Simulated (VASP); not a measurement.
**GW on BaS: a test of the settings**

Aim: test the GW correction to the gap of BaS. The starting structure is a measured crystal structure from the Crystallography Open Database. Cell and atoms stay as given.

Method: GW on LDA orbitals, with plane waves and PAW data sets made for GW, in VASP 6.6.1.

**1. The starting structure**

The structure is cubic, space group Fm-3m (No. 225). Conventional cell: a = 6.388 Å, b = 6.388 Å, c = 6.388 Å, α = 90.00°, β = 90.00°, γ = 90.00°. Nearest to Ba lie 6 S at 3.19 Å. Nearest to S lie 6 Ba at 3.19 Å. Farther neighbours and most contacts between anions are not listed.

Coordinates:

```xyz
2
Lattice="0.0000 3.1938 3.1938 3.1938 0.0000 3.1938 3.1938 3.1938 0.0000" Properties=species:S:1:pos:R:3 pbc="T T T"
Ba    0.0000    0.0000    0.0000
S     3.1938    3.1938    3.1938
```

**2. G0W0 (response cutoff 100 eV, 3×3×3 mesh)**

It reads the orbitals and their derivatives (WAVECAR and WAVEDER) of a run with the empty bands, which follows a ground-state run; neither is shown.

File INCAR:

```
SYSTEM = BaS
PREC = Accurate
ENCUT = 300
ISMEAR = 0
SIGMA = 0.01
LREAL = .FALSE.
GGA = CA
NBANDS = 148
ALGO = EVGW0
NELMGW = 1
ENCUTGW = 100
NOMEGA = 40
PRECFOCK = Fast
NBANDSGW = 16
LWAVE = .FALSE.
LCHARG = .FALSE.
```

File POSCAR:

```
BaS
1.0
    0.0000000000      3.1937500000      3.1937500000
    3.1937500000      0.0000000000      3.1937500000
    3.1937500000      3.1937500000      0.0000000000
Ba S
1 1
Direct
    0.0000000000      0.0000000000      0.0000000000
    0.5000000000      0.5000000000      0.5000000000
```

File KPOINTS:

```
Automatic mesh
0
Gamma
3 3 3
0 0 0
```

The projector-augmented-wave data sets are Ba_sv_GW and S_GW (LDA family, release 64).

Run with:

```sh
$ mpirun -np 4 vasp_std
```

What it wrote:

```text
[banner, memory and clock lines left out]
running    4 mpi-ranks, on    1 nodes
 distrk:  each k-point on    4 cores,    1 groups
 distr:  one band on    1 cores,    4 groups

 POSCAR found type information on POSCAR BaS
 POSCAR found :  2 types and       2 ions
|                                                                             |
|           W    W    AA    RRRRR   N    N  II  N    N   GGGG   !!!           |
|           W    W   A  A   R    R  NN   N  II  NN   N  G    G  !!!           |
|           W    W  A    A  R    R  N N  N  II  N N  N  G       !!!           |
|           W WW W  AAAAAA  RRRRR   N  N N  II  N  N N  G  GGG   !            |
|           WW  WW  A    A  R   R   N   NN  II  N   NN  G    G                |
|           W    W  A    A  R    R  N    N  II  N    N   GGGG   !!!           |
|                                                                             |
|     The default for ENCUTGWSOFT is different in this version of VASP.       |
|     please manually set ENCUTGWSOFT =100 in the INCAR file.                 |
|                                                                             |

 LDA part: xc-table for (Slater(with rela. corr.)+CA(PZ))
 , standard interpolation
 found WAVECAR, reading the header
 POSCAR, INCAR and KPOINTS ok, starting setup
 FFT: planning ... GRIDC
 FFT: planning ... GRID_SOFT
 FFT: planning ... GRID
 reading WAVECAR
 the WAVECAR file was read successfully
 initial charge from wavefunction
 available memory per node:    137.56 GB, setting MAXMEM to    140857

 The Fermi energy was updated, please check that it is located mid-gap
 values below the HOMO (VB) or above the LUMO (CB) will cause erroneous energies
 E-fermi :   3.9416

 calculate exact exchange contribution
 the WAVEDER file was read successfully
energies w=
    0.000    0.000    0.994    0.000    1.981    0.000    2.958    0.000
    3.919    0.000    4.861    0.000    5.783    0.000    6.685    0.000
    7.567    0.000    8.431    0.000    9.279    0.000   10.116    0.000
   10.945    0.000   11.769    0.000   12.594    0.000   13.425    0.000
   14.268    0.000   15.128    0.000   16.013    0.000   16.930    0.000
   17.888    0.000   18.899    0.000   19.975    0.000   21.131    0.000
   22.386    0.000   23.765    0.000   25.296    0.000   27.020    0.000
   28.990    0.000   31.274    0.000   33.971    0.000   37.222    0.000
   41.233    0.000   46.323    0.000   53.010    0.000   62.192    0.000
   75.578    0.000   96.860    0.000  135.777    0.000  229.072    0.000
 responsefunction array rank=     172
 LDA part: xc-table for (Slater(with rela. corr.)+CA(PZ))
 , standard interpolation

 min. memory requirement per mpi rank     91.2 MB, per node    364.8 MB

 allocating  10 responsefunctions rank=   172
 shmem allocating  40 responsefunctions rank=   172
 response function shared by NCSHMEM nodes    1
 Doing           10  frequencies on each core in blocks of           40
NQ=   1    0.0000    0.0000    0.0000,
|.........|.........|.........|.........|.........|.........|.........|.........
 performed         79000 updates of chi_q(r,r)
[... 10 lines left out ...]
|.........|.........|.........|.........|.........|.........|.........|.........
 performed        576000 updates of chi_q(r,r)
 total number of BLAS operations        106.91 Gflops
 resolving degeneracies of screened two electron integrals

 calculate QP shifts <psi_nk| G(iteration)W_0 |psi_nk>: iteration 1
 entering main loop
```

Elapsed: 12 s, on 4 MPI ranks of Intel Xeon Platinum 8259CL at 2.50GHz (Skylake/Cascade Lake), shared host; peak memory 0.6 GiB; 44 s of CPU time.

Lines that name or quote the potential files are left out of all logs, and their timing lines are given in words.

Parts of OUTCAR (step 2):

```text
ion  position               nearest neighbor table
   1  0.000  0.000  0.000-
   2  0.500  0.500  0.500-

  LATTYP: Found a face centered cubic cell.
 ALAT       =     6.3875000000

 Subroutine GETGRP returns: Found 48 space group operations
 (whereof 48 operations were pure point group operations)

The static configuration has the point symmetry O_h .

 Found      4 irreducible k-points:

   k-points           NKPTS =      4   k-points in BZ     NKDIM =     27   number of bands    NBANDS=    148

   dimension x,y,z NGX =    28 NGY =   28 NGZ =   28
   dimension x,y,z NGXF=    56 NGYF=   56 NGZF=   56

   ENCUT  =  300.0 eV  22.05 Ry    4.70 a.u.   6.38  6.38  6.38*2*pi/ulx,y,z

   NELECT =      16.0000    total number of electrons

  energy-cutoff  :      300.00
  volume of cell :       65.15
      direct lattice vectors                 reciprocal lattice vectors
     0.000000000  3.193750000  3.193750000    -0.156555773  0.156555773  0.156555773
     3.193750000  0.000000000  3.193750000     0.156555773 -0.156555773  0.156555773
     3.193750000  3.193750000  0.000000000     0.156555773  0.156555773 -0.156555773

 k-points in reciprocal lattice and weights: Automatic mesh
   0.00000000  0.00000000  0.00000000       0.037
   0.33333333  0.00000000  0.00000000       0.296
   0.33333333  0.33333333  0.00000000       0.222
  -0.33333333  0.33333333  0.00000000       0.444

 E-fermi :   3.9416

 QP shifts <psi_nk| G(iteration)W_0 |psi_nk>: iteration 1
 for sc-GW calculations column KS-energies equals QP-energies in previous step
 and V_xc(KS)=  KS-energies - (<T + V_ion + V_H > + <T+V_H+V_ion>^1  + <V_x>^1)
 k-point   1 :       0.0000    0.0000    0.0000
  band No.  KS-energies  QP-energies   sigma(KS)   V_xc(KS)     V^pw_x(r,r')   Z            occupation Imag(sigma)
    ...
      5      -7.4425      -8.0640     -14.2746     -13.3475     -20.9570       0.6704       2.0000       1.2052
      6       2.7971       2.1424     -13.6115     -12.7321     -15.6866       0.7445       2.0000       0.1642
      7       2.7971       2.1424     -13.6115     -12.7321     -15.6866       0.7445       2.0000       0.1642
      8       2.7971       2.1424     -13.6115     -12.7321     -15.6866       0.7445       2.0000       0.1642
      9       6.1789       6.8678      -7.7300      -8.6031      -4.0038       0.7891       0.0000      -0.1556
     10       6.5727       7.3995      -8.1461      -9.1969      -4.2585       0.7869       0.0000      -0.1700
     11       6.5727       7.3995      -8.1461      -9.1969      -4.2585       0.7869       0.0000      -0.1700
     12       6.5727       7.3995      -8.1461      -9.1969      -4.2585       0.7869       0.0000      -0.1700
    ...

 k-point   2 :       0.3333    0.0000    0.0000
  band No.  KS-energies  QP-energies   sigma(KS)   V_xc(KS)     V^pw_x(r,r')   Z            occupation Imag(sigma)
    ...
      5      -6.3911      -7.1097     -15.3017     -14.2934     -20.5446       0.7128       2.0000       0.8023
      6       1.2178       0.4965     -12.0549     -11.0760     -14.2748       0.7369       2.0000       0.2082
      7       1.9618       1.2697     -12.9771     -12.0392     -15.1573       0.7379       2.0000       0.1845
      8       1.9618       1.2697     -12.9771     -12.0392     -15.1573       0.7379       2.0000       0.1845
      9       7.0479       7.8290      -7.9607      -8.9622      -4.0485       0.7798       0.0000      -0.1805
     10       8.0197       8.9763      -8.5259      -9.7642      -4.3092       0.7725       0.0000      -0.2049
     11       8.0197       8.9763      -8.5259      -9.7642      -4.3092       0.7725       0.0000      -0.2049
     12       8.6747       9.4142      -8.9711      -9.9351      -4.9772       0.7672       0.0000      -0.2168
    ...

 k-point   3 :       0.3333    0.3333    0.0000
  band No.  KS-energies  QP-energies   sigma(KS)   V_xc(KS)     V^pw_x(r,r')   Z            occupation Imag(sigma)
    ...
      5      -6.9620      -7.6529     -14.8427     -13.8498     -20.6972       0.6959       2.0000       0.9742
      6       1.7044       0.9759     -12.8200     -11.8336     -15.0924       0.7386       2.0000       0.1936
      7       2.6496       1.9787     -13.4967     -12.5964     -15.5853       0.7453       2.0000       0.1654
      8       2.6496       1.9787     -13.4967     -12.5964     -15.5853       0.7453       2.0000       0.1654
      9       5.0861       5.7510      -7.5606      -8.4022      -3.9509       0.7900       0.0000      -0.1522
     10       7.8565       8.7130      -8.4288      -9.5250      -4.4233       0.7813       0.0000      -0.1789
     11       8.3564       9.3990      -9.5025     -10.8388      -5.5130       0.7802       0.0000      -0.1705
     12       9.3768      10.5019      -9.0495     -10.5287      -4.5133       0.7606       0.0000      -0.2561
    ...

 k-point   4 :      -0.3333    0.3333    0.0000
  band No.  KS-energies  QP-energies   sigma(KS)   V_xc(KS)     V^pw_x(r,r')   Z            occupation Imag(sigma)
    ...
      5      -6.6384      -7.3470     -15.1176     -14.1142     -20.6109       0.7063       2.0000       0.8709
      6       1.5382       0.8208     -12.4762     -11.5033     -14.6926       0.7374       2.0000       0.1968
      7       2.0262       1.3284     -13.1284     -12.1848     -15.3319       0.7395       2.0000       0.1836
      8       2.3059       1.6078     -13.1056     -12.1699     -15.2107       0.7461       2.0000       0.1688
      9       6.6736       7.4445      -8.2246      -9.2100      -4.3903       0.7823       0.0000      -0.1733
     10       7.9835       8.8769      -8.6270      -9.7873      -4.5122       0.7700       0.0000      -0.2089
     11       8.9025       9.9871      -8.6023     -10.0149      -4.1348       0.7679       0.0000      -0.2372
     12       9.0831      10.1640      -9.3048     -10.6993      -5.0765       0.7751       0.0000      -0.1976
    ...
```

G0W0 (response cutoff 100 eV, 3×3×3 mesh): the quasiparticle gap on this mesh is 3.609 eV, +1.320 eV from the LDA gap on the same points, with 148 bands.

**3. G0W0 (response cutoff 160 eV, 3×3×3 mesh)**

It reads the orbitals and their derivatives (WAVECAR and WAVEDER) of a run with the empty bands, which follows a ground-state run; neither is shown.

Edit INCAR of step 2 so:

```diff
@@ -7,6 +7,6 @@
 GGA = CA
-NBANDS = 148
+NBANDS = 300
 ALGO = EVGW0
 NELMGW = 1
-ENCUTGW = 100
+ENCUTGW = 160
 NOMEGA = 40
```

POSCAR is that of step 2.

KPOINTS is that of step 2.

Run with:

```sh
$ mpirun -np 4 vasp_std
```

What it wrote:

```text
[banner, memory and clock lines left out]
running    4 mpi-ranks, on    1 nodes
[...]
|                                                                             |
|           W    W    AA    RRRRR   N    N  II  N    N   GGGG   !!!           |
|           W    W   A  A   R    R  NN   N  II  NN   N  G    G  !!!           |
|           W    W  A    A  R    R  N N  N  II  N N  N  G       !!!           |
|           W WW W  AAAAAA  RRRRR   N  N N  II  N  N N  G  GGG   !            |
|           WW  WW  A    A  R   R   N   NN  II  N   NN  G    G                |
|           W    W  A    A  R    R  N    N  II  N    N   GGGG   !!!           |
|                                                                             |
|     The default for ENCUTGWSOFT is different in this version of VASP.       |
|     please manually set ENCUTGWSOFT =160 in the INCAR file.                 |
|                                                                             |

 LDA part: xc-table for (Slater(with rela. corr.)+CA(PZ))
[...]
min. memory requirement per mpi rank    162.6 MB, per node    650.3 MB

 allocating  10 responsefunctions rank=   312
 shmem allocating  40 responsefunctions rank=   312
 response function shared by NCSHMEM nodes    1
 Doing           10  frequencies on each core in blocks of           40
NQ=   1    0.0000    0.0000    0.0000,
|.........|.........|.........|.........|.........|.........|.........|.........
 performed        164000 updates of chi_q(r,r)
[... 10 lines left out ...]
|.........|.........|.........|.........|.........|.........|.........|.........
 performed       1184000 updates of chi_q(r,r)
 total number of BLAS operations        850.67 Gflops
 resolving degeneracies of screened two electron integrals

 calculate QP shifts <psi_nk| G(iteration)W_0 |psi_nk>: iteration 1
 entering main loop
[key lines of the parts left out:]
E-fermi :   3.9416
```

Run time: 25 s. Hardware: 4 MPI ranks; peak memory 0.93 GiB.

From OUTCAR (step 3):

```text
 QP shifts <psi_nk| G(iteration)W_0 |psi_nk>: iteration 1
 for sc-GW calculations column KS-energies equals QP-energies in previous step
 and V_xc(KS)=  KS-energies - (<T + V_ion + V_H > + <T+V_H+V_ion>^1  + <V_x>^1)
 k-point   1 :       0.0000    0.0000    0.0000
  band No.  KS-energies  QP-energies   sigma(KS)   V_xc(KS)     V^pw_x(r,r')   Z            occupation Imag(sigma)
    ...
      5      -7.4425      -8.2815     -14.6012     -13.3475     -20.9570       0.6692       2.0000       1.1974
      6       2.7971       1.9372     -13.8900     -12.7321     -15.6866       0.7426       2.0000       0.1660
      7       2.7971       1.9372     -13.8900     -12.7321     -15.6866       0.7426       2.0000       0.1660
      8       2.7971       1.9372     -13.8900     -12.7321     -15.6866       0.7426       2.0000       0.1660
      9       6.1789       6.7818      -7.8383      -8.6031      -4.0038       0.7883       0.0000      -0.1518
     10       6.5727       7.2980      -8.2742      -9.1969      -4.2585       0.7862       0.0000      -0.1655
     11       6.5727       7.2980      -8.2742      -9.1969      -4.2585       0.7862       0.0000      -0.1655
     12       6.5727       7.2980      -8.2742      -9.1969      -4.2585       0.7862       0.0000      -0.1655
    ...

[... 1 part as in an earlier step ...]

[... 2 further parts left out ...]
[key lines of the parts left out:]
E-fermi :   3.9416
```

G0W0 (response cutoff 160 eV, 3×3×3 mesh): the quasiparticle gap on this mesh is 3.736 eV, +1.447 eV from the LDA gap on the same points, with 300 bands.

**4. G0W0 (response cutoff 240 eV, 3×3×3 mesh)**

It reads the orbitals and their derivatives (WAVECAR and WAVEDER) of a run with the empty bands, which follows a ground-state run; neither is shown.

Edit INCAR of step 3 so:

```diff
@@ -7,6 +7,6 @@
 GGA = CA
-NBANDS = 300
+NBANDS = 552
 ALGO = EVGW0
 NELMGW = 1
-ENCUTGW = 160
+ENCUTGW = 240
 NOMEGA = 40
```

POSCAR is that of step 3.

KPOINTS is that of step 3.

Run with:

```sh
$ mpirun -np 4 vasp_std
```

What it wrote:

```text
[banner, memory and clock lines left out]
running    4 mpi-ranks, on    1 nodes
[...]
|                                                                             |
|           W    W    AA    RRRRR   N    N  II  N    N   GGGG   !!!           |
|           W    W   A  A   R    R  NN   N  II  NN   N  G    G  !!!           |
|           W    W  A    A  R    R  N N  N  II  N N  N  G       !!!           |
|           W WW W  AAAAAA  RRRRR   N  N N  II  N  N N  G  GGG   !            |
|           WW  WW  A    A  R   R   N   NN  II  N   NN  G    G                |
|           W    W  A    A  R    R  N    N  II  N    N   GGGG   !!!           |
|                                                                             |
|     The default for ENCUTGWSOFT is different in this version of VASP.       |
|     please manually set ENCUTGWSOFT =240 in the INCAR file.                 |
|                                                                             |

 LDA part: xc-table for (Slater(with rela. corr.)+CA(PZ))
[...]
min. memory requirement per mpi rank    357.1 MB, per node   1428.6 MB

 allocating  10 responsefunctions rank=   556
 shmem allocating  40 responsefunctions rank=   556
 response function shared by NCSHMEM nodes    1
 Doing           10  frequencies on each core in blocks of           40
NQ=   1    0.0000    0.0000    0.0000,
|.........|.........|.........|.........|.........|.........|.........|.........
 performed        305000 updates of chi_q(r,r)
[... 3 lines left out ...]
 performed        946000 updates of chi_q(r,r)
 total number of BLAS operations       2285.39 Gflops
NQ=   3    0.3333    0.3333    0.0000,
|.........|.........|.........|.........|.........|.........|.........|.........
 performed       1516000 updates of chi_q(r,r)
 total number of BLAS operations       3696.60 Gflops
NQ=   4   -0.3333    0.3333    0.0000,
|.........|.........|.........|.........|.........|.........|.........|.........
 performed       2192000 updates of chi_q(r,r)
 total number of BLAS operations       5298.46 Gflops
 resolving degeneracies of screened two electron integrals

 calculate QP shifts <psi_nk| G(iteration)W_0 |psi_nk>: iteration 1
 entering main loop
[key lines of the parts left out:]
E-fermi :   3.9416
```

Wall time 72 s (4 MPI ranks); peak memory 1.8 GiB.

Parts of OUTCAR (step 4):

```text
 QP shifts <psi_nk| G(iteration)W_0 |psi_nk>: iteration 1
 for sc-GW calculations column KS-energies equals QP-energies in previous step
 and V_xc(KS)=  KS-energies - (<T + V_ion + V_H > + <T+V_H+V_ion>^1  + <V_x>^1)
 k-point   1 :       0.0000    0.0000    0.0000
  band No.  KS-energies  QP-energies   sigma(KS)   V_xc(KS)     V^pw_x(r,r')   Z            occupation Imag(sigma)
    ...
      5      -7.4425      -8.3909     -14.7647     -13.3475     -20.9570       0.6692       2.0000       1.1620
      6       2.7971       1.8313     -14.0333     -12.7321     -15.6866       0.7422       2.0000       0.1354
      7       2.7971       1.8313     -14.0333     -12.7321     -15.6866       0.7422       2.0000       0.1354
      8       2.7971       1.8313     -14.0333     -12.7321     -15.6866       0.7422       2.0000       0.1354
      9       6.1789       6.7325      -7.9005      -8.6031      -4.0038       0.7881       0.0000      -0.1711
     10       6.5727       7.2520      -8.3325      -9.1969      -4.2585       0.7859       0.0000      -0.1846
     11       6.5727       7.2520      -8.3325      -9.1969      -4.2585       0.7859       0.0000      -0.1846
     12       6.5727       7.2520      -8.3325      -9.1969      -4.2585       0.7859       0.0000      -0.1846
    ...

[... 1 part as in an earlier step ...]

[... 2 further parts left out ...]
[key lines of the parts left out:]
E-fermi :   3.9416
```

G0W0 (response cutoff 240 eV, 3×3×3 mesh): the quasiparticle gap on this mesh is 3.808 eV, +1.519 eV from the LDA gap on the same points, with 552 bands.

**A fault in the set-up: too few frequencies**

VASP gave no warning about it, but the frequency grid of the run of step 3 is coarse. The input set NOMEGA = 40 and nothing else about the grid, which reaches 229 eV with a spacing of 0.84 eV near 10 eV. A coarse grid also brings a wide broadening, because the default CSHIFT goes as OMEGAMAX/NOMEGA, and that shifts the quasiparticle levels.

The rerun takes more frequencies, sets the end of the grid's dense part (OMEGAMAX), and fixes CSHIFT so that grid and broadening can be tested one at a time. After a fresh ground state and empty bands, the GW step runs with these changes:

```diff
-NOMEGA = 40
+NOMEGA = 384
+MAXMEM = 1400
+OMEGAMAX = 30
+CSHIFT = 0.2
```

MAXMEM only caps each rank's memory. Started by `mpirun -np 4 vasp_std`, it gives these band edges in OUTCAR:

```text
 k-point   1 :       0.0000    0.0000    0.0000
  band No.  KS-energies  QP-energies   sigma(KS)   V_xc(KS)     V^pw_x(r,r')   Z            occupation Imag(sigma)
    ...
      8       2.7971       1.9645     -13.8596     -12.7321     -15.6866       0.7385       2.0000       0.0282
    ...
 k-point   3 :       0.3333    0.3333    0.0000
  band No.  KS-energies  QP-energies   sigma(KS)   V_xc(KS)     V^pw_x(r,r')   Z            occupation Imag(sigma)
    ...
      9       5.0861       5.6435      -7.6951      -8.4022      -3.9509       0.7882       0.0000      -0.0482
```

One finer run alone wouldn't show convergence, so it is part of a series:

| run | NOMEGA | OMEGAMAX (eV) | CSHIFT (eV) | spacing near 10 eV (eV) | gap (eV) | wall time |
| --- | --- | --- | --- | --- | --- | --- |
| first run | 40 | default | default | 0.84 | 3.736 | 25 s |
| the same again | 40 | default | default | 0.84 | 3.736 | 39 s |
| test | 192 | 30 | 0.4 | 0.30 | 3.695 | 56 s |
| test | 192 | 30 | 0.2 | 0.30 | 3.683 | 56 s |
| rerun | 384 | 30 | 0.2 | 0.15 | 3.679 | 77 s |

Doubling the grid from 192 to 384 points moves the gap by 4 meV. Halving the broadening from 0.4 to 0.2 eV moves it by 11 meV. So the frequency integration is now good to about 0.02 eV. Differences are taken before rounding. The first run was on 4 MPI ranks of Intel Xeon Platinum 8259CL at 2.50GHz (Skylake/Cascade Lake), shared host. The new runs used another build of VASP 6.6.1, on 4 MPI ranks of AMD EPYC (Zen 3) in a virtual machine, shared host.

Each of these GW runs was repeated in this way:

| run | first gap (eV) | rerun (eV) | change (eV) | direct gap (eV) | NOMEGA | last doubling (eV) | wall time, on various hosts |
| --- | --- | --- | --- | --- | --- | --- | --- |
| G0W0 on LDA, 148 bands, ENCUTGW 100 eV (step 2) | 3.609 | 3.555 | -0.053 | 3.772 → 3.719 | 40 → 384 | -0.002 | 12 s (4 ranks) → 25 s (4 ranks) |
| G0W0 on LDA, 300 bands, ENCUTGW 160 eV (step 3) | 3.736 | 3.679 | -0.057 | 3.896 → 3.839 | 40 → 384 | -0.004 | 25 s (4 ranks) → 77 s (4 ranks) |
| G0W0 on LDA, 552 bands, ENCUTGW 240 eV (step 4) | 3.808 | 3.751 | -0.057 | 3.966 → 3.909 | 40 → 384 | -0.006 | 72 s (4 ranks) → 3.9 min (12 ranks) |

The coarse grids put every gap too high, by 0.05 to 0.06 eV. The reruns' values replace them. Differences between these gaps change by up to 0.004 eV. Anything else that rests on VASP's first quasiparticle levels still carries the first grid's error. The reruns keep the bands, response cutoff and k mesh of the first, so they say nothing about convergence in those.

(Part 1 of 2 ends here.)

[Lines on the potential files, build, host, timing and source positions are cut from VASP's logs without a mark.]

[Logs are printed without paths, hosts, clocks, repeated set-up lines and the standing remarks that a program may print on its own settings, such as how far it seeks lower states.]

[Hosts, paths, dates, database ids (printed as entryN), source tags and the programs' standing remarks are cut or masked in the printed files.]
